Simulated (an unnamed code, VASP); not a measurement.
# CaDy: VASP beside the unnamed code, part 2 of 2

Aim: how closely do two programs agree when they are given the same cell, functional and k mesh? The cell is invented: As first built, before any earlier steps moved the atoms (in the runner's words): it takes the DyCd structure with some of its atoms replaced by other elements, volume scaled by an estimate. It may not be a known or stable phase. The cell is taken from a series of VASP runs on this material, whose earlier steps may have relaxed, scaled or displaced it; both programs get it as it stands.

VASP 6.6.1 and the unnamed code.

So far: Set-up; the unnamed code: relaxation of cell and atoms, PBEsol with D4.

In doubt: a part-filled 4f shell, where there is one, can sit in one of many states, so energies may not be the lowest and differences between runs may mislead; derivatives with an open 4f shell can jump between states, which bears on forces and vibrations; too few empty bands were carried (unnamed code), so the values of those runs are not to be relied on.

## (3) VASP: relaxation of cell and atoms, PBEsol with D4

Level of this step: PBEsol with D4, spin-polarised from a ferromagnetic start (one magnetic atom a cell); plane waves and PAW (Dy, Ca_sv); invented cell (VASP).

The same cell, functional, mesh and smearing now go to VASP, with its own data sets and cutoff.

Lines of VASP's logs that name or quote its potential files are left out.

Contents of INCAR:

```
SYSTEM = CaDy
PREC = Accurate
ENCUT = 450
EDIFF = 1E-06
NELM = 100
ISMEAR = 1
SIGMA = 0.2
LREAL = .FALSE.
ALGO = Normal
GGA = PS
IVDW = 13
ISPIN = 2
MAGMOM = 5 0
LMAXMIX = 6
LORBIT = 11
LWAVE = .FALSE.
LCHARG = .FALSE.
IBRION = 2
NSW = 60
ISIF = 3
EDIFFG = -0.01
```

Contents of POSCAR:

```
CaDy
1.0
    4.1011821401      0.0000000000      0.0000000000
    0.0000000000      4.1011821401      0.0000000000
    0.0000000000      0.0000000000      4.1011821401
Dy Ca
1 1
Direct
    0.5000000000      0.5000000000      0.5000000000
    0.0000000000      0.0000000000      0.0000000000
```

Contents of KPOINTS:

```
Automatic mesh
0
Gamma
6 6 6
0 0 0
```

The projector-augmented-wave data sets are Dy and Ca_sv (PBE family, release 64).

The run is started by

```
mpirun -np 1 vasp_std
```

Some long numbers in the logs are rounded to 6 decimals here.

Output:

```text
[banner, memory and clock lines left out]
running    1 mpi-ranks, on    1 nodes
 distrk:  each k-point on    1 cores,    1 groups
 distr:  one band on    1 cores,    1 groups

 POSCAR found type information on POSCAR DyCa
 POSCAR found :  2 types and       2 ions
|                                                                             |
|               ----> ADVICE to this user running VASP <----                  |
|                                                                             |
|     You enforced a specific xc type in the INCAR file but a different       |
|     [... a line on the potential file left out ...]
|     I HOPE YOU KNOW WHAT YOU ARE DOING!                                     |
|                                                                             |

 LDA part: xc-table for (Slater+PW92), standard interpolation
 POSCAR, INCAR and KPOINTS ok, starting setup
 FFT: planning ... GRIDC
 FFT: planning ... GRID_SOFT
 FFT: planning ... GRID
 WAVECAR not read
 entering main loop
       N       E                     dE             d eps       ncg     rms          rms(c)
DAV:   1     0.191604245004E+03    0.19160E+03   -0.11052E+04  2412   0.547E+03
DAV:   2     0.184940795958E+02   -0.17311E+03   -0.16399E+03  2394   0.513E+02
DAV:   3    -0.576935536098E+01   -0.24263E+02   -0.23380E+02  2870   0.120E+02
DAV:   4    -0.907048756318E+01   -0.33011E+01   -0.32663E+01  3404   0.350E+01
DAV:   5    -0.928292244765E+01   -0.21243E+00   -0.21129E+00  2764   0.987E+00    0.293E+01
DAV:   6    -0.577084613773E+02   -0.48426E+02   -0.30576E+02  2166   0.334E+02    0.380E+02
DAV:   7    -0.483024265511E+02    0.94060E+01   -0.60842E+00  2982   0.282E+01    0.378E+02
DAV:   8    -0.485319935136E+02   -0.22957E+00   -0.27498E-01  2980   0.249E+00    0.379E+02
DAV:   9    -0.595016617388E+02   -0.10970E+02   -0.98339E-01  2648   0.134E+01    0.468E+02
DAV:  10    -0.171866056408E+02    0.42315E+02   -0.17019E+02  2408   0.111E+02    0.124E+02
DAV:  11    -0.147239406473E+02    0.24627E+01   -0.10742E+01  3292   0.427E+01    0.349E+01
DAV:  12    -0.975501473963E+01    0.49689E+01   -0.46635E+00  2826   0.465E+01    0.601E+01
DAV:  13    -0.124294140706E+02   -0.26744E+01   -0.22714E+01  3066   0.445E+01    0.128E+02
DAV:  14    -0.120577347524E+02    0.37168E+00   -0.14682E+01  2404   0.479E+01    0.552E+01
[...]
DAV:  38    -0.976646241942E+01   -0.19110E-04   -0.52828E-06  2186   0.263E-02    0.615E-01
DAV:  39    -0.976646978880E+01   -0.73694E-05   -0.36731E-06  1762   0.237E-02    0.633E-01
DAV:  40    -0.976646266904E+01    0.71198E-05   -0.96034E-06  2110   0.379E-02    0.571E-01
DAV:  41    -0.976646102063E+01    0.16484E-05   -0.78303E-07  1390   0.123E-02    0.518E-01
DAV:  42    -0.976645173075E+01    0.92899E-05   -0.11599E-05  1966   0.394E-02    0.430E-01
DAV:  43    -0.976645028077E+01    0.14500E-05   -0.14921E-06  1336   0.189E-02    0.366E-01
DAV:  44    -0.976645204555E+01   -0.17648E-05   -0.60215E-07  1312   0.144E-02    0.311E-01
DAV:  45    -0.976645234625E+01   -0.30071E-06   -0.45735E-07  1318   0.778E-03
   1 F= -.99459315E+01 E0= -.99501157E+01  d E =-.994593E+01  mag=     4.6455
 curvature:   0.00 expect dE= 0.000E+00 dE for cont linesearch  0.000E+00
 trial: gam= 0.00000 g(F)=  0.000E+00 g(S)=  0.310E-03 ort = 0.000E+00 (trialstep = 0.100E+01)
 search vector abs. value=  0.310E-03
 bond charge predicted
       N       E                     dE             d eps       ncg     rms          rms(c)
DAV:   1    -0.989579404346E+01   -0.12934E+00   -0.36505E-01  2772   0.715E+00    0.856E+00
DAV:   2    -0.241157203228E+02   -0.14220E+02   -0.84935E+01  2056   0.102E+02    0.938E+01
DAV:   3    -0.106943769104E+02    0.13421E+02   -0.19082E+01  2312   0.431E+01    0.379E+01
DAV:   4    -0.985599318584E+01    0.83838E+00   -0.14223E+00  3336   0.129E+01    0.923E+00
DAV:   5    -0.976876982189E+01    0.87223E-01   -0.67549E-01  2986   0.106E+01    0.458E+00
DAV:   6    -0.977612148715E+01   -0.73517E-02   -0.42865E-02  3016   0.129E+00    0.571E+00
DAV:   7    -0.977981798225E+01   -0.36965E-02   -0.48432E-03  3278   0.745E-01    0.617E+00
DAV:   8    -0.977149477548E+01    0.83232E-02   -0.39150E-03  2906   0.765E-01    0.555E+00
DAV:   9    -0.976477823464E+01    0.67165E-02   -0.81537E-03  3064   0.139E+00    0.425E+00
DAV:  10    -0.976528164024E+01   -0.50341E-03   -0.53393E-04  3108   0.199E-01    0.389E+00
DAV:  11    -0.976502076041E+01    0.26088E-03   -0.31521E-04  2844   0.396E-01    0.335E+00
DAV:  12    -0.976541412856E+01   -0.39337E-03   -0.47484E-04  2694   0.472E-01    0.222E+00
DAV:  13    -0.976557171092E+01   -0.15758E-03   -0.21587E-04  3372   0.220E-01    0.159E+00
DAV:  14    -0.976549071423E+01    0.80997E-04   -0.15463E-04  3372   0.154E-01    0.133E+00
DAV:  15    -0.976540950570E+01    0.81209E-04   -0.52743E-05  3314   0.657E-02    0.128E+00
DAV:  16    -0.976554608180E+01   -0.13658E-03   -0.12708E-04  2882   0.218E-01    0.571E-01
DAV:  17    -0.976576954344E+01   -0.22346E-03   -0.35099E-04  3364   0.182E-01    0.311E-01
DAV:  18    -0.976574455036E+01    0.24993E-04   -0.35307E-05  2956   0.524E-02    0.290E-01
DAV:  19    -0.976573387927E+01    0.10671E-04   -0.84573E-06  2456   0.282E-02    0.275E-01
DAV:  20    -0.976563532315E+01    0.98556E-04   -0.11163E-04  2734   0.178E-01    0.837E-02
DAV:  21    -0.976563124471E+01    0.40784E-05   -0.17412E-05  2656   0.417E-02    0.615E-02
DAV:  22    -0.976563286268E+01   -0.16180E-05   -0.18679E-06  1688   0.124E-02    0.648E-02
DAV:  23    -0.976563231296E+01    0.54972E-06   -0.51429E-07  1194   0.150E-02
   2 F= -.99459765E+01 E0= -.99501671E+01  d E =-.450197E-04  mag=     4.6484
 trial-energy change:   -0.000045  1 .order   -0.000142   -0.000310    0.000027
 step:   0.4903(harm=  0.9208)  dis= 0.00000  next Energy=    -9.945996 (dE=-0.646E-04)
 reached required accuracy - stopping structural energy minimisation
```

Parts of OUTCAR (step 3):

```text
ion  position               nearest neighbor table
   1  0.500  0.500  0.500-
   2  0.000  0.000  0.000-

  LATTYP: Found a simple cubic cell.
 ALAT       =     4.1011821401

 Subroutine GETGRP returns: Found 48 space group operations
 (whereof 48 operations were pure point group operations)

The static configuration has the point symmetry O_h .

 Found     20 irreducible k-points:

   k-points           NKPTS =     20   k-points in BZ     NKDIM =     20   number of bands    NBANDS=     22

   dimension x,y,z NGX =    28 NGY =   28 NGZ =   28
   dimension x,y,z NGXF=    56 NGYF=   56 NGZF=   56

   ENCUT  =  450.0 eV  33.07 Ry    5.75 a.u.   7.09  7.09  7.09*2*pi/ulx,y,z

   NELECT =      30.0000    total number of electrons

 k-points in reciprocal lattice and weights: Automatic mesh
   0.00000000  0.00000000  0.00000000       0.005
   0.16666667  0.00000000  0.00000000       0.028
   0.33333333  0.00000000  0.00000000       0.028
   0.50000000  0.00000000  0.00000000       0.014
   0.16666667  0.16666667  0.00000000       0.056
   0.33333333  0.16666667  0.00000000       0.111
   0.50000000  0.16666667  0.00000000       0.056
   0.33333333  0.33333333  0.00000000       0.056
   0.50000000  0.33333333  0.00000000       0.056
[...]
0.50000000  0.50000000  0.33333333       0.028
   0.50000000  0.50000000  0.50000000       0.005

 average (electrostatic) potential at core
       1 -39.7308       2 -47.2199

 E-fermi :   2.5233

 spin component 1
 k-point     1 :       0.0000    0.0000    0.0000
  band No.  band energies     occupation
    ...
     14      -0.4196      1.00000
     15      -0.4196      1.00000
     16      -0.4196      1.00000
     17       1.7207      1.00000
     18       1.7207      1.00000
     19       4.9008     -0.00000
     20       4.9008     -0.00000
     21       4.9008     -0.00000
     22       6.5805      0.00000

 k-point     2 :       0.1667    0.0000    0.0000
  band No.  band energies     occupation
    ...
     14      -0.4281      1.00000
     15      -0.4165      1.00000
     16      -0.4165      1.00000
     17       1.8085      1.00000
     18       1.9244      1.00010
     19       4.7733     -0.00000
     20       4.7733     -0.00000
     21       5.0642     -0.00000
     22       6.0670     -0.00000

 k-point     3 :       0.3333    0.0000    0.0000
  band No.  band energies     occupation
    ...
     14      -0.4431      1.00000
     15      -0.4100      1.00000
     16      -0.4100      1.00000
     17       1.5691      1.00000
     18       2.4885      0.64496
     19       4.5368     -0.00000
     20       4.5368     -0.00000
     21       4.9761     -0.00000
     22       5.5267     -0.00000

 k-point     4 :       0.5000    0.0000    0.0000
  band No.  band energies     occupation
    ...
     13      -0.4500      1.00000
     14      -0.4064      1.00000
     15      -0.4064      1.00000
     16       0.0361      1.00000
     17       0.8024      1.00000
     18       3.0240     -0.00114
     19       4.2107     -0.00000
     20       4.4255     -0.00000
     21       4.4255     -0.00000
     22       5.3167     -0.00000

 k-point     5 :       0.1667    0.1667    0.0000
  band No.  band energies     occupation
    ...
     14      -0.4272      1.00000
     15      -0.4203      1.00000
     16      -0.4133      1.00000
     17       1.9942      1.00059
     18       2.0131      1.00092
     19       4.4127     -0.00000
     20       4.4718     -0.00000
     21       5.2847     -0.00000
     22       5.5788     -0.00000

 k-point     6 :       0.3333    0.1667    0.0000
  band No.  band energies     occupation
    ...
     14      -0.4375      1.00000
     15      -0.4136      1.00000
     16      -0.4064      1.00000
     17       1.7056      1.00000
     18       2.5093      0.55910
     19       3.8748     -0.00000
     20       4.1858     -0.00000
     21       4.7923     -0.00000
     22       5.2197     -0.00000

  DFT-D4 for vdW energy calculation

  Edisp (eV):   -0.18034

  Total       0.00563     0.00563     0.00563    -0.00000     0.00000    -0.00000
  in kB       0.13142     0.13142     0.13142    -0.00000     0.00000    -0.00000
  external pressure =        0.13 kB  Pullay stress =        0.00 kB

  energy-cutoff  :      450.00
  volume of cell :       68.65
      direct lattice vectors                 reciprocal lattice vectors
     4.094706586  0.000000000  0.000000000     0.244217743  0.000000000 -0.000000000
    -0.000000000  4.094706586 -0.000000000    -0.000000000  0.244217743 -0.000000000
     0.000000000  0.000000000  4.094706586    -0.000000000  0.000000000  0.244217743

 POSITION                                       TOTAL-FORCE (eV/Angst)
 -----------------------------------------------------------------------------------
      2.04735      2.04735      2.04735        -0.000000      0.000000      0.000000
      0.00000      0.00000      0.00000         0.000000     -0.000000      0.000000
 -----------------------------------------------------------------------------------
    total drift:                                0.000000      0.000000      0.000000

  FREE ENERGIE OF THE ION-ELECTRON SYSTEM (eV)
  ---------------------------------------------------
  free  energy   TOTEN  =        -9.9459765436 eV

  energy  without entropy=       -9.9585482901  energy(sigma->0) =       -9.95016713

 reached required accuracy - stopping structural energy minimisation

 total charge
# of ion       s       p       d       f       tot
--------------------------------------------------
    1        2.158   5.787   0.438   9.330  17.712
    2        2.098   5.829   0.239   0.000   8.165
--------------------------------------------------
tot          4.256  11.615   0.676   9.330  25.877

 magnetization (x)
# of ion       s       p       d       f       tot
--------------------------------------------------
    1        0.011  -0.054   0.068   4.523   4.547
    2       -0.003  -0.000  -0.012   0.000  -0.015
--------------------------------------------------
tot          0.008  -0.054   0.057   4.523   4.533

[... 6 further parts left out ...]
```

CONTCAR:

```
CaDy
   1.00000000000000
     4.0947065864023386    0.0000000000000000    0.0000000000000000
    -0.0000000000000000    4.0947065864023386   -0.0000000000000000
     0.0000000000000000    0.0000000000000000    4.0947065864023386
  Dy              Ca
     1     1
Direct
     0.5000000000000000    0.5000000000000000    0.5000000000000000
     0.0000000000000000    0.0000000000000000    0.0000000000000000
```

Without U or exact exchange, f electrons of an open shell come out too delocalised. Dispersion corrections of this kind ignore metallic screening and tend to overbind metals.

## (4) Comparison

Known differences besides the potentials themselves: both relaxations stop at a tolerance, which leaves soft axes loose, and VASP keeps its plane-wave basis; the cutoff is 420 eV in the unnamed code and 450 eV in VASP; the unnamed code makes its cores anew for this functional, VASP keeps those of its PBE data sets; VASP leaves aspherical gradient terms in its spheres out (LASPH is not set), the unnamed code keeps them; the unnamed code adds a Pulay correction to the stress that steers its cell, VASP none; site moments are counted in spheres of each program's own size. Total energies have different zeros and are not compared.

The two programs side by side:

| quantity | unnamed code | VASP | difference |
| --- | --- | --- | --- |
| volume (Å³) | 69.92 | 68.65 | +1.84 % |
| edge a after relaxation, in the typed setting (Å) | 4.120 | 4.095 | +0.61 % |
| total moment (μB) | 4.56 | 4.65 | -0.08 |
| moment on Dy1 (μB) | 4.59 | 4.55 | +0.04 |

The walks stopped with 0.00 GPa left in the unnamed code and 0.01 GPa in VASP; each walk ends within a tolerance, so the volume difference is uncertain by about these residues over the bulk modulus, most in soft cells.

A further unnamed-code single point at VASP's end cell gives 0.48 GPa where VASP has 0.01 GPa.

## (5) Outcome

```yaml
difference_in_volume_relaxation_of_cell_and_atoms_pbesol_with_d4: 1.8 %
```

What this shows: The difference in volume is 1.8 % (relaxation of cell and atoms, PBEsol with D4), beyond the 1.2 % picked in this series as the mark of a large difference, as far as the stopping tolerances let one tell. A pressure difference of 0.46 GPa at VASP's end cell goes with 1.8 % of volume, which implies a bulk modulus near 26 GPa: the cell is soft, so a small pressure moves it far. Such differences can come from data sets, numerical settings and the points named under the comparisons, not from the functional's error against experiment.

## A fault in the set-up: LASPH was left off

The input of VASP's cell relaxation in step 3 doesn't set LASPH, which is off by default. Inside the PAW spheres, exchange and correlation then miss part of what the density's non-spherical shape contributes. That usually matters most for d and f shells, such as those of Dy, and VASP doesn't warn of it.

The rerun turns LASPH on. Its thresholds are tighter too, and the first input is also run with tightened thresholds, to tell their effect from the setting's. Changes to INCAR:

```diff
-EDIFF = 1E-06
+EDIFF = 1E-08
-NELM = 100
+NELM = 300
-NSW = 60
+NSW = 200
-EDIFFG = -0.01
+EDIFFG = -0.0035
+KPAR = 2
+LASPH = .TRUE.
```

KPAR shares the k points among the ranks. Started by `mpirun -np 2 vasp_std`, it ends with:

```text
DAV:  21    -0.983369187227E+01    0.22038E-07   -0.12707E-08  1918   0.108E-03    0.205E-02
DAV:  22    -0.983369189600E+01   -0.23734E-07   -0.93329E-08  2012   0.631E-03    0.129E-02
DAV:  23    -0.983369189097E+01    0.50368E-08   -0.43941E-08  2176   0.332E-03
   3 F= -.10010557E+02 E0= -.99879101E+01  d E =-.953794E-03  mag=     4.9518
 curvature:  -0.71 expect dE=-0.182E-05 dE for cont linesearch -0.182E-05
 trial: gam= 0.00000 g(F)=  0.104E-58 g(S)=  0.257E-05 ort =-0.592E-04 (trialstep = 0.109E+01)
 search vector abs. value=  0.257E-05
 reached required accuracy - stopping structural energy minimisation
```

The runs side by side:

| run | LASPH | volume (Å³/atom) | lattice constant a (Å) | moment of the cell (μB) | largest atomic moment (μB) |
| --- | --- | --- | --- | --- | --- |
| first run | off | 34.327 | 4.095 | 4.649 | 4.547 |
| tighter thresholds | off | 34.376 | 4.097 | 4.649 | 4.550 |
| rerun | on | 34.992 | 4.121 | 4.952 | 4.590 |

The first run was on 1 MPI rank of Intel Xeon 6975P-C (Granite Rapids), shared host. The new runs used another build of VASP 6.6.1, on 2 MPI ranks of AMD EPYC (Zen 3) in a virtual machine, shared host.

The volume goes from 34.327 to 34.992 Å³/atom (+1.9 %), the lattice constant a goes from 4.095 to 4.121 Å (+0.6 %) and the moment of the cell goes from 4.649 to 4.952 μB (+6.5 %). An open f shell has many self-consistent states close together, and a small change of settings can tip a run from one into another. So part of these changes can be a change of state, and no run here is shown to hold the lowest.

Beside the unnamed code, whose run is unchanged (differences are the unnamed code less VASP):

| quantity | unnamed code | VASP, first | VASP, rerun | difference, first | difference, rerun |
| --- | --- | --- | --- | --- | --- |
| volume (Å³/atom), the unnamed code on PAW | 34.960 | 34.327 | 34.992 | +0.633 | -0.032 |
| moment of the cell (μB), the unnamed code on PAW | 4.564 | 4.649 | 4.952 | -0.085 | -0.388 |

The rerun lies closer to the unnamed code in some rows, and farther from it in others.

[Lines on the potential files, build, host, timing and source positions are cut from VASP's logs without a mark.]

[Logs are printed without paths, hosts, clocks, repeated set-up lines and the standing remarks that a program may print on its own settings, such as how far it seeks lower states.]

[Hosts, paths, dates, database ids (printed as entryN), source tags and the programs' standing remarks are cut or masked in the printed files.]

[The remark on too few empty bands rests on warnings of the unnamed-code runs; the VASP runs of these pairs gave none.]
